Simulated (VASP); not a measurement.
# NaHF2 (R-3m) in VASP: notebook, part 2 of 2

VASP 6.6.1. Earlier steps stand in the parts before.

## Step 3: Relaxation of cell and atoms, r2SCAN

This run uses another cell than the first one, of 12.39 Å³/atom.

Input file POSCAR:

```
NaHF2
1.0
    1.7570982183      1.0144611293      4.6321605839
   -1.7570982183      1.0144611293      4.6321605839
    0.0000000000     -2.0289222587      4.6321605839
Na H F
1 1 2
Direct
    0.0000000000      0.0000000000      0.0000000000
    0.5000000000      0.5000000000      0.5000000000
    0.5825210716      0.5825210716      0.5825210716
    0.4174789284      0.4174789284      0.4174789284
```

Input file INCAR.step1:

```
SYSTEM = NaHF2
PREC     = Accurate       ! precision mode
ENCUT    = 660            ! plane-wave cutoff, eV
ISMEAR   = 0              ! smearing method
SIGMA    = 0.02           ! smearing width, eV
LREAL    = .FALSE.        ! projectors in reciprocal space
LASPH    = .TRUE.         ! aspherical terms in the spheres
NELM     = 120            ! most SCF steps
GGA      = PE             ! functional
ALGO     = Normal         ! electronic algorithm
EDIFF    = 1E-5           ! SCF threshold, eV
LWAVE    = .TRUE.         ! write WAVECAR
LCHARG   = .FALSE.        ! write CHGCAR
GGA_COMPAT= .FALSE.      
IBRION   = 2              ! ionic algorithm
ISIF     = 3              ! what is computed and relaxed
EDIFFG   = -0.005         ! ionic threshold
NELMIN   = 4            
NSW      = 100            ! ionic steps
```

Input file INCAR.step2:

```
SYSTEM = NaHF2
PREC     = Accurate       ! precision mode
ENCUT    = 660            ! plane-wave cutoff, eV
EDIFF    = 1E-7           ! SCF threshold, eV
ISMEAR   = 0              ! smearing method
SIGMA    = 0.02           ! smearing width, eV
LREAL    = .FALSE.        ! projectors in reciprocal space
LASPH    = .TRUE.         ! aspherical terms in the spheres
NELM     = 120            ! most SCF steps
ALGO     = Normal         ! electronic algorithm
ISIF     = 3              ! what is computed and relaxed
LWAVE    = .FALSE.        ! write WAVECAR
LCHARG   = .FALSE.        ! write CHGCAR
METAGGA  = R2SCAN         ! meta-GGA
LMIXTAU  = .TRUE.       
IBRION   = 2              ! ionic algorithm
NSW      = 70             ! ionic steps
EDIFFG   = -0.02          ! ionic threshold
ISTART   = 1            
GGA_COMPAT= .FALSE.      
NELMIN   = 4
```

Input file KPOINTS:

```
Automatic mesh
0
G
  9 9 9
  0 0 0
```

Potentials or basis: VASP PAW PBE potentials, release 64 (Na_sv, H, F).

Command:

```
> cat potpaw_PBE.64/Na_sv/POTCAR potpaw_PBE.64/H/POTCAR potpaw_PBE.64/F/POTCAR > POTCAR
> cp INCAR.step1 INCAR
> mpirun -np 1 vasp_std > vasp.out
> cp INCAR.step2 INCAR
> mpirun -np 1 vasp_std > vasp.out
```

OUTCAR:

```text
SYSTEM = NaHF2
   PREC = Accurate
   ENCUT = 660
   EDIFF = 1E-7
   ISMEAR = 0
   LREAL = .FALSE.
   LASPH = .TRUE.
   NELM = 120
   ISIF = 3
   METAGGA = R2SCAN
   IBRION = 2
   NSW = 70
   EDIFFG = -0.02
   ISTART = 1
   NELMIN = 4

 ion  position               nearest neighbor table
   1  0.000  0.000  0.000-
   2  0.500  0.500  0.500-   3 1.15   4 1.15
   3  0.583  0.583  0.583-   2 1.15
   4  0.417  0.417  0.417-   2 1.15

  LATTYP: Found a trigonal (rhomboedric) cell.
 ALAT       =     5.0570186085
 COS(alpha) =     0.7585467981

  Lattice vectors:

 A1 = (   1.7570982183,   1.0144611293,   4.6321605839)
[... 379 lines left out ...]
  ---------------------------------------------------
  free energy    TOTEN  =       -22.79995173 eV

  energy without entropy =      -22.79995173  energy(sigma->0) =      -22.79995173

 E-fermi :  -3.9929     XC(G=0):  -8.7495

 val. band max:       -4.1130117483   @ k =   0.4444   0.4444   0.4444
 cond. band min:       3.7950619561   @ k =   0.0000   0.0000   0.0000
 fundamental gap:      7.9080737044
 Fermi energy:        -3.9929202703

 k-point     1 :       0.0000    0.0000    0.0000
  band No.  band energies     occupation
      1     -52.4270      2.00000
      2     -25.8419      2.00000
      3     -24.6619      2.00000
      4     -22.8291      2.00000
      5     -22.8291      2.00000
      6     -22.6805      2.00000
[... 433 lines left out ...]
      3     -24.7491      2.00000
      4     -22.8736      2.00000
      5     -22.8504      2.00000
      6     -22.6487      2.00000
[... 8 lines left out ...]
     15      10.5870      0.00000
     16      11.5310      0.00000

 [... further k-points ...]

------------------------ aborting loop because EDIFF is reached ----------------------------------------

  FORCE on cell =-STRESS in cart. coord.  units (eV):
  Direction    XX          YY          ZZ          XY          YZ          ZX
  --------------------------------------------------------------------------------------
  -------------------------------------------------------------------------------------
  Total        0.0117712      0.0117712      0.0051154      0.0000000     -0.0000000      0.0000000
  in kB        0.4177703      0.4177703      0.1815504      0.0000000     -0.0000000      0.0000000
  external PRESSURE =       0.3390304 kB  Pullay stress =       0.0000000 kB
[... 19 lines left out ...]
  FREE ENERGIE OF THE ION-ELECTRON SYSTEM (eV)
  ---------------------------------------------------
  free  energy   TOTEN  =       -22.7999517310 eV

  energy  without entropy=      -22.7999517310  energy(sigma->0) =      -22.79995173

 reached required accuracy - stopping structural energy minimisation
```

Run time: 58 min. Hardware: 1 thread of AMD EPYC 9R45 (Zen 5), shared host; peak memory 0.31 GiB.

These settings weren't tested for convergence.

What came out:

- Free energy: -22.8000 eV
- Relaxed volume: 11.29 Å³/atom
- Relaxed cell: a = 4.960 Å, b = 4.960 Å, c = 4.960 Å, α = 39.86°, β = 39.86°, γ = 39.86°
- Space group after relaxing (to 0.1 Å): R-3m (No. 166)
- Energy gained by relaxing: 15.4 meV/atom
- Ionic steps: 11
- Largest force after relaxing: 0.005 eV/Å
- Band gap on the k mesh: 7.91 eV (least direct gap 8.01 eV)

Caveat: the cutoff is under 1.25 times the usual one of these potentials, so pressure, stress and relaxed cells hold a basis-set (Pulay) error; the PAW data sets were made with another functional, which shifts forces and pressure a little.

A second look at the settings:

There is a fault in the input of one of the VASP runs behind these results (NaHF2, r2SCAN, 9×9×9 mesh, Na_sv). ENCUT = 660 eV leaves little margin over the default cutoff (ENMAX) of the Na_sv potential. An incomplete basis shows most in the stress, where it acts as a false pressure (Pulay stress), and so also in a relaxed cell. The usual choice for stresses is about 1.3 times the largest ENMAX.

The run was repeated with this line in the INCAR, all else as before:

```
ENCUT = 840
```

|  | first run | second run |
| --- | --- | --- |
| relaxed volume per atom (Å³) | 11.29 | 11.62 |
| relaxed length of the first cell vector (Å) | 4.960 | 4.988 |
| gap on the k mesh (eV) | 7.91 | 7.81 |

With the change the relaxed volume per atom grows by 0.33 Å³ (2.9 %) and the gap falls by 0.10 eV. As far as this setting goes, the second run's values are the better ones. The other settings and the input cell are as before, and weren't tested.

Both runs used VASP 6.6.1, the later one in a build with local bug fixes that don't change this comparison. The second took 69 min on one core of an Intel Xeon 6975P-C, on a shared host.
